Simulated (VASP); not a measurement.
# GW-BSE spectrum of BaTiO3 (Barioperovskite), part 3 of 4

Wanted: the lowest vertical excitons of BaTiO3 (Barioperovskite) and its absorption. The cell has space group Amm2. The start is a cell from a database of measured crystal structures.

VASP 6.6.1, plane waves and PAW; the level of theory is named at each step.

So far. Step 2 (Ground state): The cell has a gap of 1.82 eV on mesh and path and a pressure of -11.3 GPa, which holds the misfit of the given cell and coordinates with this functional, and any error of cutoff, mesh and data sets. Spin-orbit coupling is left out, which can shift or reorder these edges. Forces of up to 0.31 eV/Å remain in these settings. Step 3 (Empty bands): WAVECAR now holds 152 bands for 40 electrons.

## 4. G0W0 (continued)

Level of this step: G0W0 on LDA, no spin polarisation; plane waves and PAW (Ba_sv_GW, Ti_sv_GW, O_GW) (VASP).

Parts of OUTCAR (step 4):

```text
The static configuration has the point symmetry C_2v.

 Found     52 irreducible k-points:

   k-points           NKPTS =     52   k-points in BZ     NKDIM =    216   number of bands    NBANDS=    152

   NELECT =      40.0000    total number of electrons

 E-fermi :   5.9173

 QP shifts <psi_nk| G(iteration)W_0 |psi_nk>: iteration 1
 for sc-GW calculations column KS-energies equals QP-energies in previous step
 and V_xc(KS)=  KS-energies - (<T + V_ion + V_H > + <T+V_H+V_ion>^1  + <V_x>^1)
 k-point   1 :       0.0000    0.0000    0.0000
  band No.  KS-energies  QP-energies   sigma(KS)   V_xc(KS)     V^pw_x(r,r')   Z            occupation Imag(sigma)
    ...
     17       3.8783       3.6832     -18.8378     -18.5667     -23.5328       0.7197       2.0000       0.4283
     18       4.6852       4.6504     -19.8143     -19.7668     -23.8463       0.7339       2.0000       0.3277
     19       4.7966       4.7280     -20.1155     -20.0220     -24.4532       0.7337       2.0000       0.3386
     20       4.8425       4.7695     -20.1616     -20.0622     -24.5522       0.7336       2.0000       0.3394
     21       6.8259       8.6099     -16.2174     -18.6357     -10.7452       0.7377       0.0000      -0.3252
     22       6.8896       8.6590     -16.2546     -18.6530     -10.8824       0.7377       0.0000      -0.3225
     23       7.0540       8.7855     -16.6074     -18.9641     -11.4535       0.7347       0.0000      -0.3182
     24       9.1135      11.2537     -18.9049     -21.8436     -13.3707       0.7283       0.0000      -0.3532
    ...

 k-point   2 :       0.1667    0.0000    0.0000
  band No.  KS-energies  QP-energies   sigma(KS)   V_xc(KS)     V^pw_x(r,r')   Z            occupation Imag(sigma)
    ...
     17       3.6352       3.4260     -18.3636     -18.0737     -22.9727       0.7219       2.0000       0.4430
     18       4.1816       4.0612     -19.3947     -19.2296     -23.7608       0.7287       2.0000       0.3799
     19       4.6572       4.5890     -20.0108     -19.9178     -24.3224       0.7333       2.0000       0.3420
     20       4.6930       4.6174     -19.9955     -19.8925     -24.3165       0.7338       2.0000       0.3403
     21       6.8987       8.6763     -16.3057     -18.7196     -10.8962       0.7364       0.0000      -0.3248
     22       7.3492       9.1116     -16.9675     -19.3838     -11.6561       0.7294       0.0000      -0.3413
     23       7.3679       9.1562     -17.0107     -19.4626     -11.6348       0.7294       0.0000      -0.3428
     24       9.1141      11.2534     -18.9385     -21.8795     -13.3964       0.7274       0.0000      -0.3545
    ...

 k-point   3 :       0.3333    0.0000    0.0000
  band No.  KS-energies  QP-energies   sigma(KS)   V_xc(KS)     V^pw_x(r,r')   Z            occupation Imag(sigma)
    ...
     17       3.2902       3.1102     -17.9827     -17.7345     -22.3972       0.7251       2.0000       0.4593
     18       3.4908       3.2968     -18.4699     -18.2023     -23.0665       0.7250       2.0000       0.4543
     19       4.3503       4.2523     -19.8934     -19.7599     -24.2294       0.7340       2.0000       0.3527
     20       4.3814       4.2743     -19.9586     -19.8125     -24.3912       0.7332       2.0000       0.3574
     21       6.9668       8.7727     -16.4799     -18.9449     -10.9653       0.7326       0.0000      -0.3336
     22       8.1382       9.9521     -17.9113     -20.4531     -12.3081       0.7136       0.0000      -0.4057
     23       8.2095      10.0230     -17.9603     -20.5064     -12.3299       0.7122       0.0000      -0.4150
     24       9.1082      11.2476     -18.9484     -21.8891     -13.3924       0.7275       0.0000      -0.3566
    ...

[... 7 parts as in an earlier step ...]

[... 5 further parts left out ...]
```

Numbers from this step:

| Property | Result |
| --- | --- |
| quasiparticle gap on the mesh | 3.707 eV |
| smallest direct quasiparticle gap on the mesh | 3.840 eV |
| gap of the starting orbitals on the mesh | 1.817 eV |

GW takes the gap from 1.817 to 3.707 eV. Spin-orbit coupling is left out. The value holds for 152 bands, ENCUTGW = 100 eV and this mesh, and isn't shown to be converged in them. VASP warns that the automatic setting of its frequency mesh failed and advises more k points, so the value is in doubt.

## 5. BSE, Tamm-Dancoff

This step: BSE on G0W0 on LDA, no spin polarisation; plane waves and PAW (Ba_sv_GW, Ti_sv_GW, O_GW) (VASP 6.6.1).

The Bethe-Salpeter equation adds the screened attraction of electron and hole to the quasiparticle pairs; ANTIRES = 0 leaves out the coupling to antiresonant pairs.

Contents of INCAR:

```
SYSTEM = BaTiO3
PREC = Accurate
ENCUT = 440
ISMEAR = 0
SIGMA = 0.01
LREAL = .FALSE.
GGA = CA
NBANDS = 152
LASPH = .TRUE.
ALGO = BSE
NBANDSO = 4
NBANDSV = 4
OMEGAMAX = 25
NEDOS = 1000
CSHIFT = 0.1
PRECFOCK = Fast
LWAVE = .FALSE.
LCHARG = .FALSE.
ENCUTGW = 100
ANTIRES = 0
```

Contents of POSCAR:

```
BaTiO3
1.0
    3.9855000000      0.0000000000      0.0000000000
    0.0000000000      2.8369000000      2.8451500000
    0.0000000000     -2.8369000000      2.8451500000
Ba Ti O
1 1 3
Direct
    0.0000000000      0.0000000000      0.0000000000
    0.5000000000      0.5124000000      0.5124000000
    0.0000000000      0.4874000000      0.4874000000
    0.5000000000      0.5052400000      0.9918400000
    0.5000000000      0.9918400000      0.5052400000
```

Contents of KPOINTS:

```
Automatic mesh
0
Gamma
6 6 6
0 0 0
```

The projector-augmented-wave data sets are Ba_sv_GW, Ti_sv_GW and O_GW (LDA family, release 64).

On the command line:

```bash
mpirun -np 8 vasp_std
```

Log:

```text
[banner, memory and clock lines left out]
running    8 mpi-ranks, on    1 nodes
 distrk:  each k-point on    8 cores,    1 groups
 distr:  one band on    1 cores,    8 groups

 POSCAR found type information on POSCAR BaTiO
 POSCAR found :  3 types and       5 ions
|                                                                             |
|           W    W    AA    RRRRR   N    N  II  N    N   GGGG   !!!           |
|           W    W   A  A   R    R  NN   N  II  NN   N  G    G  !!!           |
|           W    W  A    A  R    R  N N  N  II  N N  N  G       !!!           |
|           W WW W  AAAAAA  RRRRR   N  N N  II  N  N N  G  GGG   !            |
|           WW  WW  A    A  R   R   N   NN  II  N   NN  G    G                |
|           W    W  A    A  R    R  N    N  II  N    N   GGGG   !!!           |
|                                                                             |
|     For optimal performance we recommend to set                             |
|       NCORE = 2 up to number-of-cores-per-socket                            |
|     NCORE specifies how many cores store one orbital (NPAR=cpu/NCORE).      |
|     This setting can greatly improve the performance of VASP for DFT.       |
|     The default, NCORE=1 might be grossly inefficient on modern             |
|     multi-core architectures or massively parallel machines. Do your [...]  |
|     Unfortunately you need to use the default for GW and RPA                |
|     calculations (for HF NCORE is supported but not extensively tested      |
|     yet).                                                                   |
|                                                                             |

|                                                                             |
|           W    W    AA    RRRRR   N    N  II  N    N   GGGG   !!!           |
|           W    W   A  A   R    R  NN   N  II  NN   N  G    G  !!!           |
|           W    W  A    A  R    R  N N  N  II  N N  N  G       !!!           |
|           W WW W  AAAAAA  RRRRR   N  N N  II  N  N N  G  GGG   !            |
|           WW  WW  A    A  R   R   N   NN  II  N   NN  G    G                |
|           W    W  A    A  R    R  N    N  II  N    N   GGGG   !!!           |
|                                                                             |
|     The default for ENCUTGWSOFT is different in this version of VASP.       |
|     please manually set ENCUTGWSOFT =100 in the INCAR file.                 |
|                                                                             |

 LDA part: xc-table for (Slater(with rela. corr.)+CA(PZ))
 , standard interpolation
 found WAVECAR, reading the header
 POSCAR, INCAR and KPOINTS ok, starting setup
[... 34 lines left out ...]
 reading now WFULL0016.tmp
 reading now WFULL0017.tmp
 reading now WFULL0018.tmp
 reading now WFULL0019.tmp
 reading now WFULL0020.tmp
 reading now WFULL0021.tmp
 reading now WFULL0022.tmp
 reading now WFULL0023.tmp
 reading now WFULL0024.tmp
 reading now WFULL0025.tmp
 reading now WFULL0026.tmp
 reading now WFULL0027.tmp
 reading now WFULL0028.tmp
 reading now WFULL0029.tmp
 reading now WFULL0030.tmp
 reading now WFULL0031.tmp
 reading now WFULL0032.tmp
 reading now WFULL0033.tmp
 reading now WFULL0034.tmp
 reading now WFULL0035.tmp
 reading now WFULL0036.tmp
 reading now WFULL0037.tmp
 reading now WFULL0038.tmp
 reading now WFULL0039.tmp
 reading now WFULL0040.tmp
 reading now WFULL0041.tmp
 reading now WFULL0042.tmp
 reading now WFULL0043.tmp
 reading now WFULL0044.tmp
 reading now WFULL0045.tmp
 reading now WFULL0046.tmp
 reading now WFULL0047.tmp
 reading now WFULL0048.tmp
 reading now WFULL0049.tmp
 reading now WFULL0050.tmp
 reading now WFULL0051.tmp
 reading now WFULL0052.tmp
 parallelization over k-points
 Using distributed matrix
 Using distributed eigensolver
 allocating two-electron 4 orbital integral table    4    4    4    4
 BSE setting up matrix
 available memory per node:     29.57 GB, setting MAXMEM to     30281
 Calculate matrix elements of the BSE Hamiltonian:
 Workload is divided into blocks of two-electron 4 orbital integrals computed in
  parallel.
 Each block/integral has dimensions  of (   4,   4,   4,   4) orbitals
 Total number of blocks/integrals:                23436
 Number of spins:                                     1
 Number of kpoints:                                 216
 Spin channel:                                        1
  Number of blocks of unoccupied bands:               1
  Number of blocks of occupied bands:                 1
 Number of rows/columns of blocks:                  216

                                                        Time (sec)
               Integrals                 Ranks       Real         CPU
  [         1 -       1728/     23436]     8         2.31        0.00
  [      1729 -       3456/     23436]     8         4.63        0.00
  [      3457 -       5184/     23436]     8         6.92        0.00
  [      5185 -       6912/     23436]     8         9.25        0.00
  [      6913 -       8640/     23436]     8        11.62        0.00
  [      8641 -      10368/     23436]     8        14.00        0.00
  [     10369 -      12096/     23436]     8        16.38        0.00
  [     12097 -      13824/     23436]     8        18.81        0.00
  [     13825 -      15552/     23436]     8        21.20        0.00
  [     15553 -      17280/     23436]     8        23.55        0.00
  [     17281 -      19008/     23436]     8        25.91        0.00
  [     19009 -      20736/     23436]     8        28.28        0.00
  [     20737 -      22464/     23436]     8        30.61        0.00
  [     22465 -      23328/     23436]     8        31.79        0.00
  [     23329 -      23436/     23436]     8        32.08        0.00

 BSE redistributing all elements
 BSE diagonalizing matrix PDSYEVX_ZHEEVX_DESC
 BSE calculating oscillator strength
```

Wall time 40 s (8 MPI ranks of AMD EPYC 9R45, shared host); peak memory 4.3 GiB.

From OUTCAR (step 5):

```text
   NELECT =      40.0000    total number of electrons

 E-fermi :   6.7566

[... 8 parts as in an earlier step ...]

[... 2 further parts left out ...]
```

This step gave:

- lowest excitation: 3.538 eV

The imaginary dielectric function has structure finer than the step of the table below, so its rows give means over 1 eV, whole bins alone (the curve runs from 0 to 25 eV). Peaks (eV: height): xx 3.8: 4.03, 4.2: 7.20, 5.1: 8.89, 6.4: 3.52, 7.4: 2.81, 8.1: 2.37; yy 4.2: 5.03, 5.1: 8.85, 6.6: 4.90, 7.3: 3.37; zz 4.3: 5.48, 5.1: 8.49, 6.6: 4.21, 7.3: 2.72.

From 4 filled and 4 empty bands alone, without any pair above OMEGAMAX = 25 eV, so strength is missing wherever others contribute; lines are broadened by CSHIFT, which also makes the tail under the first line. Table of imaginary dielectric function by photon energy; means over each step:

| photon energy (eV) | xx | yy | zz |
| --- | --- | --- | --- |
| 1 | 0.0220 | 0.0196 | 0.0174 |
| 2 | 0.0643 | 0.0566 | 0.0487 |
| 3 | 0.397 | 0.318 | 0.212 |
| 4 | 4.05 | 3.39 | 2.96 |
| 5 | 6.84 | 5.88 | 5.59 |
| 6 | 2.57 | 3.38 | 3.35 |
| 7 | 2.23 | 2.79 | 2.40 |
| 8 | 1.40 | 1.63 | 1.60 |
| 9 | 0.402 | 0.468 | 0.731 |
| 10 | 0.160 | 0.200 | 0.421 |
| 11 | 0.0379 | 0.0433 | 0.0620 |
| 12 | 0.0154 | 0.0170 | 0.0193 |
| 13 | 0.0103 | 0.0112 | 0.0120 |
| 14 | 0.00743 | 0.00798 | 0.00837 |
| 15 | 0.00560 | 0.00600 | 0.00617 |
| 16 | 0.00437 | 0.00466 | 0.00476 |
| 17 | 0.00348 | 0.00370 | 0.00376 |
| 18 | 0.00283 | 0.00300 | 0.00303 |
| 19 | 0.00234 | 0.00248 | 0.00249 |
| 20 | 0.00196 | 0.00206 | 0.00207 |
| 21 | 0.00165 | 0.00175 | 0.00175 |
| 22 | 0.00142 | 0.00150 | 0.00149 |
| 23 | 0.00123 | 0.00128 | 0.00128 |
| 24 | 0.00106 | 0.00112 | 0.00111 |

Some of the lowest 40 states alone, with states under 2.5 meV apart joined, scaled to the strongest line shown. Exciton lines, with heights relative to the strongest:

| position (eV) | lines merged | oscillator strength |
| --- | --- | --- |
| 3.538 | 1 | 21 |
| 3.578 | 2 | 17 |
| 3.618 | 1 | 13 |
| 3.651 | 1 | 19 |
| 3.702 | 1 | 0.0 |
| 3.706 | 1 | 0.3 |
| 3.739 | 1 | 38 |
| 3.772 | 1 | 2.0 |
| 3.787 | 2 | 20 |
| 3.812 | 1 | 0.0 |
| 3.826 | 3 | 50 |
| 3.846 | 2 | 1.4 |
| 3.906 | 1 | 25 |
| 3.949 | 2 | 2.0 |
| 3.954 | 1 | 10 |
| 4.136 | 1 | 0.0 |
| 4.141 | 1 | 37 |
| 4.151 | 1 | 2.9 |
| 4.155 | 2 | 26 |
| 4.161 | 1 | 100 |
| 4.184 | 1 | 0.5 |
| 4.195 | 1 | 15 |

The lowest excitation lies at 3.538 eV, -302 meV against the direct gap of these orbitals, a distance that this coarse mesh makes far too large. Peak heights aren't converged with the mesh, least of all at the onset.

## 6. Without the electron-hole attraction

This step: BSE on G0W0 on LDA, without the electron-hole attraction, no spin polarisation; plane waves and PAW (Ba_sv_GW, Ti_sv_GW, O_GW) (VASP 6.6.1).

LADDER = .FALSE. removes the attraction and keeps the local fields, which shows what the attraction does.

INCAR: that of step 5 with these lines changed.

```diff
@@ -20 +20,2 @@
 ANTIRES = 0
+LADDER = .FALSE.
```

POSCAR is that of step 5.

KPOINTS is that of step 5.

On the command line:

```bash
mpirun -np 8 vasp_std
```

Log:

```text
[banner, memory and clock lines left out]
 LDA part: xc-table for (Slater(with rela. corr.)+CA(PZ))
 , standard interpolation
 found WAVECAR, reading the header
 POSCAR, INCAR and KPOINTS ok, starting setup
 FFT: planning ... GRIDC
 FFT: planning ... GRID_SOFT
 FFT: planning ... GRID
 reading WAVECAR
 the WAVECAR file was read successfully
 initial charge from wavefunction
 available memory per node:     29.60 GB, setting MAXMEM to     30315

 Doing            0  frequencies on each core in blocks of            0
 parallelization over k-points
 Using distributed matrix
 Using distributed eigensolver
 allocating two-electron 4 orbital integral table    4    4    4    4
 BSE setting up matrix
 available memory per node:     29.37 GB, setting MAXMEM to     30079
 Calculate matrix elements of the BSE Hamiltonian:
 Workload is divided into blocks of two-electron 4 orbital integrals computed in
  parallel.
 Each block/integral has dimensions  of (   4,   4,   4,   4) orbitals
 Total number of blocks/integrals:                23436
 Number of spins:                                     1
 Number of kpoints:                                 216
 Spin channel:                                        1
  Number of blocks of unoccupied bands:               1
  Number of blocks of occupied bands:                 1
 Number of rows/columns of blocks:                  216

                                                        Time (sec)
               Integrals                 Ranks       Real         CPU
  [         1 -       1728/     23436]     8         1.37        0.00
  [      1729 -       3456/     23436]     8         2.70        0.00
  [      3457 -       5184/     23436]     8         4.04        0.00
  [      5185 -       6912/     23436]     8         5.38        0.00
  [      6913 -       8640/     23436]     8         6.69        0.00
  [      8641 -      10368/     23436]     8         8.01        0.00
  [     10369 -      12096/     23436]     8         9.32        0.00
  [     12097 -      13824/     23436]     8        10.63        0.00
  [     13825 -      15552/     23436]     8        11.94        0.00
  [     15553 -      17280/     23436]     8        13.29        0.00
  [     17281 -      19008/     23436]     8        14.65        0.00
  [     19009 -      20736/     23436]     8        16.01        0.00
  [     20737 -      22464/     23436]     8        17.37        0.00
  [     22465 -      23328/     23436]     8        18.04        0.00
  [     23329 -      23436/     23436]     8        18.22        0.00

[... 7 parts as in an earlier step ...]
```

Wall time 31 s (8 MPI ranks); peak memory 3.6 GiB.

From OUTCAR (step 6):

```text
   NELECT =      40.0000    total number of electrons

 E-fermi :   6.7566

[... 8 parts as in an earlier step ...]

[... 2 further parts left out ...]
```

This step gave:

```
lowest excitation : 3.841 eV
```

The imaginary dielectric function has structure finer than the step of the table below, so its rows give means over 1 eV, whole bins alone (the curve runs from 0 to 25 eV). Peaks (eV: height): xx 5.6: 7.87, 6.3: 7.61, 7.7: 3.32, 8.6: 2.85, 9.9: 1.35; yy 5.6: 6.57, 6.3: 7.19, 7.1: 3.35, 7.6: 3.63, 8.6: 4.12, 9.8: 1.53; zz 5.6: 6.37, 6.3: 7.14, 7.1: 3.60, 7.6: 3.40, 8.6: 3.34.

From 4 filled and 4 empty bands alone, without any pair above OMEGAMAX = 25 eV, so strength is missing wherever others contribute; lines are broadened by CSHIFT, which also makes the tail under the first line. Table of imaginary dielectric function by photon energy; means over each step:

| photon energy (eV) | xx | yy | zz |
| --- | --- | --- | --- |
| 1 | 0.0124 | 0.0112 | 0.0102 |
| 2 | 0.0315 | 0.0284 | 0.0254 |
| 3 | 0.0845 | 0.0752 | 0.0638 |
| 4 | 0.864 | 0.788 | 0.566 |
| 5 | 3.77 | 3.00 | 2.69 |
| 6 | 6.58 | 5.84 | 5.69 |
| 7 | 2.95 | 3.06 | 3.17 |
| 8 | 2.07 | 3.00 | 2.35 |
| 9 | 1.28 | 1.66 | 1.58 |
| 10 | 0.486 | 0.634 | 1.00 |
| 11 | 0.0583 | 0.0835 | 0.228 |
| 12 | 0.0237 | 0.0278 | 0.0335 |
| 13 | 0.0146 | 0.0165 | 0.0180 |
| 14 | 0.0101 | 0.0112 | 0.0118 |
| 15 | 0.00740 | 0.00813 | 0.00836 |
| 16 | 0.00566 | 0.00614 | 0.00625 |
| 17 | 0.00445 | 0.00481 | 0.00483 |
| 18 | 0.00357 | 0.00385 | 0.00385 |
| 19 | 0.00293 | 0.00314 | 0.00312 |
| 20 | 0.00244 | 0.00260 | 0.00258 |
| 21 | 0.00205 | 0.00218 | 0.00215 |
| 22 | 0.00174 | 0.00185 | 0.00182 |
| 23 | 0.00150 | 0.00158 | 0.00156 |
| 24 | 0.00130 | 0.00136 | 0.00135 |

The lowest excitation lies at 3.841 eV, +302 meV against the Tamm-Dancoff singlet. Peak heights aren't converged with the mesh, least of all at the onset.

## Rerun on a finer frequency grid

The log of the G0W0 run flags a fault:

```text
|     Automatic setting of frequency mesh for GW failed. Frequency mesh       |
|     properly not suitable for determining QP energies. Consider             |
|     increasing number of kpoints.                                           |
```

With NOMEGA = 48 and the range left to VASP, the grid reaches 256 eV, and near 10 eV its points lie 0.70 eV apart. Its first step, 0.83 eV, is too large beside a starting gap of 1.82 eV. The warning suggests more k points, but the grid itself can be refined on the same mesh. Unless CSHIFT is set, fewer frequencies also mean a wider broadening of the response, and a wide broadening shifts the quasiparticle levels.

The cure is more frequencies, with the end of the grid's dense part (OMEGAMAX) set by hand. CSHIFT is fixed as well, or the broadening would change with every grid. After a fresh ground state and empty bands, the GW step runs with these changes:

```diff
-NOMEGA = 48
+NOMEGA = 384
+MAXMEM = 1400
+OMEGAMAX = 30
+CSHIFT = 0.2
```

MAXMEM only caps each rank's memory. All runs of the test:

| run | NOMEGA | OMEGAMAX (eV) | CSHIFT (eV) | spacing near 10 eV (eV) | grid warning | gap (eV) | wall time |
| --- | --- | --- | --- | --- | --- | --- | --- |
| first run | 48 | default | default | 0.70 | yes | 3.707 | 22 min |
| the same again | 48 | default | default | 0.70 | yes | 3.708 | 28 min |
| test | 192 | 30 | 0.4 | 0.30 | no | 3.499 | 26 min |
| test | 192 | 30 | 0.2 | 0.30 | no | 3.475 | 2.5 h |
| rerun | 384 | 30 | 0.2 | 0.15 | no | 3.476 | 60 min |

Doubling the grid from 192 to 384 points moves the gap by 2 meV, and the warning is gone. Halving the broadening from 0.4 to 0.2 eV moves it by 25 meV. The rerun is thus converged in the frequency integration to about 0.02 eV. Differences are taken before rounding. The first run was on 8 MPI ranks of AMD EPYC 9R45 (Zen 5), shared host. The new runs used another build of VASP 6.6.1, on 19 MPI ranks of AMD EPYC (Zen 4) in a virtual machine, shared host.

The Bethe-Salpeter steps read the quasiparticle levels and the screening, so they were run again on the new ones:

| step | lowest excitation, first (eV) | rerun (eV) | below the direct gap, first (eV) | below it, rerun (eV) | wall time |
| --- | --- | --- | --- | --- | --- |
| BSE, Tamm-Dancoff | 3.538 | 3.328 | 0.302 | 0.289 | 40 s → 30 s |
| without the electron-hole attraction | 3.841 | 3.617 | 0.000 | 0.000 | 31 s → 22 s |

The quasiparticle gap on this mesh is 3.48 eV, not 3.71 eV: the first grid put it 0.23 eV (7 %) too high. The GW correction to the starting gap is +1.66 eV in place of +1.89 eV. The smallest direct gap goes from 3.84 to 3.62 eV. Anything else that rests on VASP's first quasiparticle levels still carries the first grid's error. Convergence in the bands, the response cutoff and the k mesh is a separate matter, which this test doesn't settle.

[end of part 3 of 4]

[Lines on the potential files, build, host, timing and source positions are cut from VASP's logs without a mark.]

[Logs are printed without paths, hosts, clocks, repeated set-up lines and the standing remarks that a program may print on its own settings, such as how far it seeks lower states.]

[Hosts, paths, dates, database ids (printed as entryN), source tags and the programs' standing remarks are cut or masked in the printed files.]

[Pressures printed for these runs are not shown converged in the cutoff: they can be off by several GPa and have the wrong sign.]

[In band tables of VASP the shares of atoms and orbitals are scaled to a sum of 1 inside the atoms' spheres.]
